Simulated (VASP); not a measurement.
# Quasiparticle energies of BiTeI in VASP, part 3 of 4

How does the gap of BiTeI change from the starting functional to GW? The cell has space group P3m1, a computed entry that need not be the common form of this compound. The start joins lattice constants measured in a paper with the fractional positions of a database entry.

VASP 6.6.1, plane waves and PAW; the level of theory is named at each step.

So far, gap on the k-mesh (eV): step 4 (empty bands, SOC yes, program vasp ncl) 0.506.

## Step 5: G0W0, SOC yes, bands in the sums 672

This step: G0W0 on LDA, spin-orbit coupling; plane waves and PAW (Bi_d_GW, Te_GW, I_GW) (VASP 6.6.1).

One pass of GW corrects the levels to first order, with G and W from the starting orbitals.

INCAR

```
SYSTEM = BiTeI
PREC = Accurate
ENCUT = 300
ISMEAR = 0
SIGMA = 0.01
LREAL = .FALSE.
GGA = CA
LNONCOLLINEAR = .TRUE.
MAGMOM = 0 0 0 0 0 0 0 0 0
NBANDS = 672
GGA_COMPAT = .FALSE.
LASPH = .TRUE.
LSORBIT = .TRUE.
ALGO = EVGW0
NELMGW = 1
ENCUTGW = 120
NOMEGA = 48
PRECFOCK = Fast
NBANDSGW = 48
LWAVE = .FALSE.
LCHARG = .FALSE.
```

POSCAR

```
BiTeI
1.0
    4.3390000000      0.0000000000      0.0000000000
   -2.1695000000      3.7576842300      0.0000000000
    0.0000000000      0.0000000000      6.8540000000
Bi Te I
1 1 1
Direct
    0.0000000000      0.0000000000      0.9213349276
    0.6666666700      0.3333333300      0.6738720424
    0.3333333300      0.6666666700      0.2240930200
```

KPOINTS

```
Automatic mesh
0
Gamma
3 3 2
0 0 0
```

PAW data sets: Bi_d_GW, Te_GW and I_GW (LDA family, release 64).

Started as:

```bash
$ mpirun -np 8 vasp_ncl
```

Output:

```text
[banner, memory and clock lines left out]
running    8 mpi-ranks, on    1 nodes
 distrk:  each k-point on    8 cores,    1 groups
 distr:  one band on    1 cores,    8 groups

 POSCAR found type information on POSCAR BiTeI
 POSCAR found :  3 types and       3 ions
 [... a notice as in an earlier step ...]

|                                                                             |
|           W    W    AA    RRRRR   N    N  II  N    N   GGGG   !!!           |
|           W    W   A  A   R    R  NN   N  II  NN   N  G    G  !!!           |
|           W    W  A    A  R    R  N N  N  II  N N  N  G       !!!           |
|           W WW W  AAAAAA  RRRRR   N  N N  II  N  N N  G  GGG   !            |
|           WW  WW  A    A  R   R   N   NN  II  N   NN  G    G                |
|           W    W  A    A  R    R  N    N  II  N    N   GGGG   !!!           |
|                                                                             |
|     The default for ENCUTGWSOFT is different in this version of VASP.       |
|     please manually set ENCUTGWSOFT =120 in the INCAR file.                 |
|                                                                             |

 LDA part: xc-table for (Slater(with rela. corr.)+CA(PZ))
 , standard interpolation
 found WAVECAR, reading the header
 POSCAR, INCAR and KPOINTS ok, starting setup
 FFT: planning ... GRIDC
 FFT: planning ... GRID_SOFT
 FFT: planning ... GRID
 reading WAVECAR
 the WAVECAR file was read successfully
 initial charge from wavefunction
 available memory per node:     67.22 GB, setting MAXMEM to     68836

 The Fermi energy was updated, please check that it is located mid-gap
 values below the HOMO (VB) or above the LUMO (CB) will cause erroneous energies
 E-fermi :   3.5542

 calculate exact exchange contribution
 the WAVEDER file was read successfully
|                                                                             |
|           W    W    AA    RRRRR   N    N  II  N    N   GGGG   !!!           |
|           W    W   A  A   R    R  NN   N  II  NN   N  G    G  !!!           |
|           W    W  A    A  R    R  N N  N  II  N N  N  G       !!!           |
|           W WW W  AAAAAA  RRRRR   N  N N  II  N  N N  G  GGG   !            |
|           WW  WW  A    A  R   R   N   NN  II  N   NN  G    G                |
|           W    W  A    A  R    R  N    N  II  N    N   GGGG   !!!           |
|                                                                             |
|     Automatic setting of frequency mesh for GW failed. Frequency mesh       |
|     properly not suitable for determining QP energies. Consider             |
|     increasing number of kpoints.                                           |
|                                                                             |

energies w=
    0.000    0.000    2.161    0.000    4.313    0.000    6.450    0.000
    8.564    0.000   10.651    0.000   12.706    0.000   14.726    0.000
   16.711    0.000   18.660    0.000   20.575    0.000   22.460    0.000
   24.316    0.000   26.149    0.000   27.963    0.000   29.764    0.000
   31.557    0.000   33.349    0.000   35.146    0.000   36.955    0.000
   38.785    0.000   40.644    0.000   42.541    0.000   44.486    0.000
   46.490    0.000   48.567    0.000   50.730    0.000   52.996    0.000
   55.384    0.000   57.917    0.000   60.620    0.000   63.526    0.000
   66.673    0.000   70.106    0.000   73.886    0.000   78.082    0.000
   82.788    0.000   88.122    0.000   94.238    0.000  101.346    0.000
  109.730    0.000  119.786    0.000  132.094    0.000  147.518    0.000
  167.421    0.000  194.075    0.000  231.571    0.000  288.097    0.000
 responsefunction array rank=     344
 LDA part: xc-table for (Slater(with rela. corr.)+CA(PZ))
 , standard interpolation

 min. memory requirement per mpi rank    295.0 MB, per node   2359.8 MB

 allocating   6 responsefunctions rank=   344
 shmem allocating  48 responsefunctions rank=   344
 response function shared by NCSHMEM nodes    1
 Doing            6  frequencies on each core in blocks of           48
NQ=   1    0.0000    0.0000    0.0000,
|.........|.........|.........|.........|.........|.........|.........|.........
 performed       1209000 updates of chi_q(r,r)
[... 10 lines left out ...]
|.........|.........|.........|.........|.........|.........|.........|.........
 performed       6255000 updates of chi_q(r,r)
 total number of BLAS operations       5412.20 Gflops
NQ=   5    0.0000    0.0000    0.5000,
|.........|.........|.........|.........|.........|.........|.........|.........
 performed       7464000 updates of chi_q(r,r)
 total number of BLAS operations       6504.55 Gflops
NQ=   6    0.3333    0.0000    0.5000,
|.........|.........|.........|.........|.........|.........|.........|.........
 performed       9318000 updates of chi_q(r,r)
 total number of BLAS operations       8179.54 Gflops
NQ=   7   -0.3333    0.0000    0.5000,
|.........|.........|.........|.........|.........|.........|.........|.........
 performed      11172000 updates of chi_q(r,r)
 total number of BLAS operations       9854.53 Gflops
NQ=   8    0.3333    0.3333    0.5000,
|.........|.........|.........|.........|.........|.........|.........|.........
 performed      12510000 updates of chi_q(r,r)
 total number of BLAS operations      11106.97 Gflops
 resolving degeneracies of screened two electron integrals

 calculate QP shifts <psi_nk| G(iteration)W_0 |psi_nk>: iteration 1
 entering main loop
```

Run time: 11 min. Hardware: 8 MPI ranks of Intel Xeon Platinum 8488C (Sapphire Rapids), shared host; peak memory 2.8 GiB; 69 min of CPU time.

From OUTCAR (step 5):

```text
   k-points           NKPTS =      8   k-points in BZ     NKDIM =     18   number of bands    NBANDS=    672

   NELECT =      30.0000    total number of electrons

 E-fermi :   3.5542

 QP shifts <psi_nk| G(iteration)W_0 |psi_nk>: iteration 1
 for sc-GW calculations column KS-energies equals QP-energies in previous step
 and V_xc(KS)=  KS-energies - (<T + V_ion + V_H > + <T+V_H+V_ion>^1  + <V_x>^1)
 k-point   1 :       0.0000    0.0000    0.0000
  band No.  KS-energies  QP-energies   sigma(KS)   V_xc(KS)     V^pw_x(r,r')   Z            occupation Imag(sigma)
    ...
     27       2.7644       2.0505     -11.8440     -10.9763     -12.6556       0.8227       1.0000       0.5060
     28       2.7644       2.0505     -11.8440     -10.9763     -12.6556       0.8227       1.0000       0.5060
     29       2.7923       2.2356     -11.5609     -10.8861     -12.1383       0.8250       1.0000       0.4506
     30       2.7923       2.2356     -11.5609     -10.8861     -12.1383       0.8250       1.0000       0.4506
     31       4.0017       4.6844     -10.6448     -11.4691      -8.2751       0.8283       0.0000      -0.3968
     32       4.0017       4.6844     -10.6448     -11.4691      -8.2751       0.8283       0.0000      -0.3968
     33       5.5020       6.2942      -9.4979     -10.4461      -6.3724       0.8355       0.0000      -0.6047
     34       5.5020       6.2942      -9.4979     -10.4461      -6.3724       0.8355       0.0000      -0.6047
    ...

 k-point   2 :       0.3333    0.0000    0.0000
  band No.  KS-energies  QP-energies   sigma(KS)   V_xc(KS)     V^pw_x(r,r')   Z            occupation Imag(sigma)
    ...
     27       2.3878       1.5590     -12.2928     -11.2847     -13.3007       0.8222       1.0000       0.5717
     28       2.3988       1.5537     -12.3132     -11.2852     -13.3686       0.8220       1.0000       0.5825
     29       3.0226       2.3383     -11.9857     -11.1541     -12.6736       0.8228       1.0000       0.4801
     30       3.0289       2.3544     -11.9690     -11.1492     -12.6386       0.8228       1.0000       0.4753
     31       4.5697       5.3404     -10.0085     -10.9335      -7.2881       0.8331       0.0000      -0.4954
     32       4.6725       5.4705      -9.8829     -10.8406      -7.0751       0.8332       0.0000      -0.5166
     33       5.9314       6.7482      -9.6461     -10.6237      -6.5756       0.8355       0.0000      -0.6052
     34       5.9836       6.8073      -9.5861     -10.5711      -6.4830       0.8361       0.0000      -0.6138
    ...

[... 8 parts as in an earlier step ...]

[... 8 further parts left out ...]
```

Numbers from this step:

- quasiparticle gap on the mesh: 1.361 eV
- smallest direct quasiparticle gap on the mesh: 1.361 eV
- gap of the starting orbitals on the mesh: 0.5060 eV

GW takes the gap from 0.506 to 1.361 eV. The mesh misses a band edge: at the starting level the path gave a gap 0.31 eV smaller. The value holds for 672 bands, ENCUTGW = 120 eV and this mesh, and isn't shown to be converged in them. VASP warns that the automatic setting of its frequency mesh failed and advises more k points, so the value is in doubt.

## Step 6: Another starting point

This step: LDA; plane waves and PAW (Bi_d_GW, Te_GW, I_GW) (VASP 6.6.1).

To see what spin-orbit coupling does, the chain is made again without it, in the collinear program, without some tags that the first chain set (LASPH or GGA_COMPAT, as the inputs show), and with about half as many bands, since a spinor band holds one electron. A small SIGMA keeps every occupation at zero or full.

INCAR

```
SYSTEM = BiTeI
PREC = Accurate
ENCUT = 300
EDIFF = 1E-08
NELM = 100
ISMEAR = 0
SIGMA = 0.01
LREAL = .FALSE.
ALGO = Normal
GGA = CA
NBANDS = 21
LORBIT = 11
LWAVE = .TRUE.
LCHARG = .FALSE.
KPAR = 2
```

POSCAR is that of step 5.

KPOINTS is that of step 5.

Started as:

```bash
$ mpirun -np 8 vasp_std
```

Output:

```text
[banner, memory and clock lines left out]
running    8 mpi-ranks, on    1 nodes
 distrk:  each k-point on    4 cores,    2 groups
 distr:  one band on    1 cores,    4 groups

 POSCAR found type information on POSCAR BiTeI
 POSCAR found :  3 types and       3 ions
 [... a notice as in an earlier step ...]

 LDA part: xc-table for (Slater(with rela. corr.)+CA(PZ))
 , standard interpolation
|                                                                             |
|           W    W    AA    RRRRR   N    N  II  N    N   GGGG   !!!           |
|           W    W   A  A   R    R  NN   N  II  NN   N  G    G  !!!           |
|           W    W  A    A  R    R  N N  N  II  N N  N  G       !!!           |
|           W WW W  AAAAAA  RRRRR   N  N N  II  N  N N  G  GGG   !            |
|           WW  WW  A    A  R   R   N   NN  II  N   NN  G    G                |
|           W    W  A    A  R    R  N    N  II  N    N   GGGG   !!!           |
|                                                                             |
|     The number of bands has been changed from the values supplied in [...]  |
|     The orbitals not found in the WAVECAR file will be initialized with     |
|     random numbers, which is usually adequate. For correlated               |
|     calculations, however, you should redo the groundstate calculation.     |
|     I found NBANDS = 21. Now, NBANDS = 24.                                  |
|                                                                             |

 POSCAR, INCAR and KPOINTS ok, starting setup
 FFT: planning ... GRIDC
 FFT: planning ... GRID_SOFT
 FFT: planning ... GRID
 WAVECAR not read
 entering main loop
       N       E                     dE             d eps       ncg     rms          rms(c)
DAV:   1     0.152831096205E+03    0.15283E+03   -0.12313E+04   416   0.995E+02
DAV:   2     0.231394027416E+01   -0.15052E+03   -0.14072E+03   352   0.293E+02
DAV:   3    -0.104287256177E+02   -0.12743E+02   -0.12660E+02   408   0.762E+01
DAV:   4    -0.114877502521E+02   -0.10590E+01   -0.10586E+01   432   0.222E+01
DAV:   5    -0.115026346359E+02   -0.14884E-01   -0.14884E-01   424   0.245E+00    0.489E+00
DAV:   6    -0.113067642616E+02    0.19587E+00   -0.36259E-01   448   0.488E+00    0.316E+00
DAV:   7    -0.112950394186E+02    0.11725E-01   -0.70780E-02   368   0.164E+00    0.146E+00
DAV:   8    -0.112940896868E+02    0.94973E-03   -0.11294E-02   400   0.109E+00    0.121E-01
DAV:   9    -0.112938484195E+02    0.24127E-03   -0.88858E-04   344   0.217E-01    0.401E-02
DAV:  10    -0.112938503609E+02   -0.19414E-05   -0.36126E-04   384   0.103E-01    0.105E-02
DAV:  11    -0.112938502848E+02    0.76101E-07   -0.29331E-05   432   0.398E-02    0.562E-03
DAV:  12    -0.112938506794E+02   -0.39466E-06   -0.21497E-06   392   0.846E-03    0.145E-03
DAV:  13    -0.112938507040E+02   -0.24581E-07   -0.28258E-07   408   0.396E-03    0.630E-04
DAV:  14    -0.112938507070E+02   -0.30050E-08   -0.29333E-08   368   0.905E-04
   1 F= -.11293851E+02 E0= -.11293851E+02  d E =-.145348E-29
 writing wavefunctions
```

The job ended after 5 s (8 MPI ranks; peak memory 0.98 GiB).

OUTCAR, selected parts (step 6):

```text
   k-points           NKPTS =      6   k-points in BZ     NKDIM =      6   number of bands    NBANDS=     24

   NELECT =      30.0000    total number of electrons

 E-fermi :   3.3800

 k-point     1 :       0.0000    0.0000    0.0000
  band No.  band energies     occupation
    ...
     11       1.9400      2.00000
     12       1.9400      2.00000
     13       2.4487      2.00000
     14       2.4487      2.00000
     15       2.5059      2.00000
     16       4.8417      0.00000
     17       5.3831      0.00000
     18       5.3831      0.00000
     19       9.1661      0.00000
     20       9.5062      0.00000
    ...

  Total       -0.6758488     -0.6758488     -1.0562146      0.0000000      0.0000000     -0.0000000
  in kB       -9.6896057     -9.6896058    -15.1428888      0.0000000      0.0000000     -0.0000000
  external PRESSURE =     -11.5073668 kB  Pullay stress =       0.0000000 kB

 POSITION                                       TOTAL-FORCE (eV/Angst)
 -----------------------------------------------------------------------------------
      0.00000      0.00000      6.31483         0.000000      0.000000     -0.189417
      2.16950      1.25256      4.61872         0.000000      0.000000      0.328231
     -0.00000      2.50512      1.53593        -0.000000      0.000000     -0.138813
 -----------------------------------------------------------------------------------
    total drift:                                0.000005     -0.000003     -0.002137

  FREE ENERGIE OF THE ION-ELECTRON SYSTEM (eV)
  ---------------------------------------------------
  free  energy   TOTEN  =       -11.2938507070 eV

  energy  without entropy=      -11.2938507070  energy(sigma->0) =      -11.29385071

[... 6 parts as in an earlier step ...]

[... 10 further parts left out ...]
```

Numbers from this step:

| Property | Result |
| --- | --- |
| free energy (TOTEN) | -11.29 eV |
| Fermi energy | 3.38 eV |
| pressure | -1.151 GPa |
| gap on the k-mesh | 1.074 eV |
| least direct gap on the k-mesh | 1.074 eV |

The run ends at a pressure of -1.15 GPa, with forces up to 0.33 eV/Å.

## Step 7: Empty bands, SOC no, program vasp std

The empty bands are made again, for the run that follows.

INCAR

```
SYSTEM = BiTeI
PREC = Accurate
ENCUT = 300
ISMEAR = 0
SIGMA = 0.01
LREAL = .FALSE.
GGA = CA
NBANDS = 336
ALGO = Exact
NELM = 1
LWAVE = .TRUE.
LCHARG = .FALSE.
LOPTICS = .TRUE.
NEDOS = 1000
CSHIFT = 0.1
```

POSCAR is that of step 6.

KPOINTS is that of step 6.

Started as:

```bash
$ mpirun -np 8 vasp_std
```

Output:

```text
[banner, memory and clock lines left out]
running    8 mpi-ranks, on    1 nodes
[...]
[... a notice as in an earlier step ...]

 LDA part: xc-table for (Slater(with rela. corr.)+CA(PZ))
 , standard interpolation
 found WAVECAR, reading the header
  number of bands has changed, file:    24 present:   336
  trying to continue reading WAVECAR, but it might fail
 POSCAR, INCAR and KPOINTS ok, starting setup
[...]
reading WAVECAR
 random initialization beyond band           24
 the WAVECAR file was read successfully
 initial charge from wavefunction
 entering main loop
       N       E                     dE             d eps       ncg     rms          rms(c)
DIA:   1    -0.112938507079E+02   -0.11294E+02    0.00000E+00     0   0.000E+00
   1 F= -.11293851E+02 E0= -.11293851E+02  d E =0.000000E+00
 writing wavefunctions
 optical routines
 imaginary and real dielectric function
 recalculating local potential from charge density
 direction            1
 direction            2
 direction            3
```

It took 14 s on 8 MPI ranks; peak memory 1.4 GiB; 85 s of CPU time.

From OUTCAR (step 7):

```text
  Total       -0.6749063     -0.6749063     -1.0552215     -0.0000000      0.0000000      0.0000000
  in kB       -9.6760935     -9.6760935    -15.1286499     -0.0000000      0.0000000      0.0000000
  external PRESSURE =     -11.4936123 kB  Pullay stress =       0.0000000 kB

 POSITION                                       TOTAL-FORCE (eV/Angst)
 -----------------------------------------------------------------------------------
      0.00000      0.00000      6.31483        -0.000000     -0.000000     -0.189485
      2.16950      1.25256      4.61872         0.000000     -0.000000      0.328268
     -0.00000      2.50512      1.53593        -0.000000      0.000000     -0.138783
 -----------------------------------------------------------------------------------
    total drift:                                0.000005     -0.000003     -0.002202

  FREE ENERGIE OF THE ION-ELECTRON SYSTEM (eV)
  ---------------------------------------------------
  free  energy   TOTEN  =       -11.2938507079 eV

  energy  without entropy=      -11.2938507079  energy(sigma->0) =      -11.29385071

[... 1 part as in an earlier step ...]

[... 2 further parts left out ...]
[key lines of the parts left out:]
E-fermi :   3.5321
```

WAVECAR now holds 336 bands for 30 electrons.

## Correction: the frequency grid was too coarse

The log of the run of step 5 holds a warning that should have been acted on:

```text
 -----------------------------------------------------------------------------
|                                                                             |
|           W    W    AA    RRRRR   N    N  II  N    N   GGGG   !!!           |
|           W    W   A  A   R    R  NN   N  II  NN   N  G    G  !!!           |
|           W    W  A    A  R    R  N N  N  II  N N  N  G       !!!           |
|           W WW W  AAAAAA  RRRRR   N  N N  II  N  N N  G  GGG   !            |
|           WW  WW  A    A  R   R   N   NN  II  N   NN  G    G                |
|           W    W  A    A  R    R  N    N  II  N    N   GGGG   !!!           |
|                                                                             |
|     Automatic setting of frequency mesh for GW failed. Frequency mesh       |
|     properly not suitable for determining QP energies. Consider             |
|     increasing number of kpoints.                                           |
|                                                                             |
 -----------------------------------------------------------------------------
```

The input set NOMEGA = 48 and nothing else about the grid, which reaches 288 eV with a spacing of 2.09 eV near 10 eV. Its first step, 2.16 eV, is too large beside a starting gap of 0.51 eV. The warning suggests more k points, but the grid itself can be refined on the same mesh. A coarse grid also brings a wide broadening, because the default CSHIFT goes as OMEGAMAX/NOMEGA, and that shifts the quasiparticle levels.

The cure is more frequencies, with the end of the grid's dense part (OMEGAMAX) set by hand. CSHIFT is fixed as well, or the broadening would change with every grid. After a fresh ground state and empty bands, the GW step runs with these changes:

```diff
-NOMEGA = 48
+NOMEGA = 384
+MAXMEM = 1400
+OMEGAMAX = 30
+CSHIFT = 0.2
```

MAXMEM only caps each rank's memory. Started by `mpirun -np 16 vasp_ncl`, it gives these band edges in OUTCAR:

```text
 k-point   5 :       0.0000    0.0000    0.5000
  band No.  KS-energies  QP-energies   sigma(KS)   V_xc(KS)     V^pw_x(r,r')   Z            occupation Imag(sigma)
    ...
     30       3.3012       3.2769     -11.1771     -11.1436     -11.7101       0.7263       1.0000       0.0301
     31       3.8072       3.9787     -11.0913     -11.3283      -8.3594       0.7235       0.0000      -0.0407
```

All runs of the test:

| run | NOMEGA | OMEGAMAX (eV) | CSHIFT (eV) | spacing near 10 eV (eV) | grid warning | gap (eV) | wall time |
| --- | --- | --- | --- | --- | --- | --- | --- |
| first run | 48 | default | default | 2.09 | yes | 1.361 | 11 min |
| the same again | 48 | default | default | 2.09 | yes | 1.361 | 5 min |
| test | 192 | 30 | 0.4 | 0.18 | no | 0.727 | 5.3 min |
| test | 192 | 30 | 0.2 | 0.18 | no | 0.704 | 4.2 min |
| rerun | 384 | 30 | 0.2 | 0.15 | no | 0.702 | 5.1 min |

Doubling the grid from 192 to 384 points moves the gap by 2 meV, and the warning is gone. By the logs the larger grid is hardly any finer near 10 eV, so it doesn't test the spacing there. Halving the broadening from 0.4 to 0.2 eV moves it by 23 meV. Apart from that spacing, the rerun is converged in the frequency integration to about 0.02 eV. The first run was on 8 MPI ranks of Intel Xeon Platinum 8488C (Sapphire Rapids), shared host. The new runs used another build of VASP 6.6.1, on 16 MPI ranks of AMD EPYC (Zen 3) in a virtual machine, shared host.

The quasiparticle gap on this mesh is 0.70 eV, not 1.36 eV: the first grid put it 0.66 eV (94 %) too high. The GW correction to the starting gap is +0.20 eV in place of +0.86 eV. Any other number above that rests on the quasiparticle levels is still that of the coarse grid. The reruns keep the bands, response cutoff and k mesh of the first, so they say nothing about convergence in those.

(Continued in part 4 of 4.)

[Lines on the potential files, build, host, timing and source positions are cut from VASP's logs without a mark.]

[Logs are printed without paths, hosts, clocks, repeated set-up lines and the standing remarks that a program may print on its own settings, such as how far it seeks lower states.]

[Hosts, paths, dates, database ids (printed as entryN), source tags and the programs' standing remarks are cut or masked in the printed files.]

[Pressures printed for these runs are not shown converged in the cutoff: they can be off by several GPa and have the wrong sign.]

[In band tables of VASP the shares of atoms and orbitals are scaled to a sum of 1 inside the atoms' spheres.]
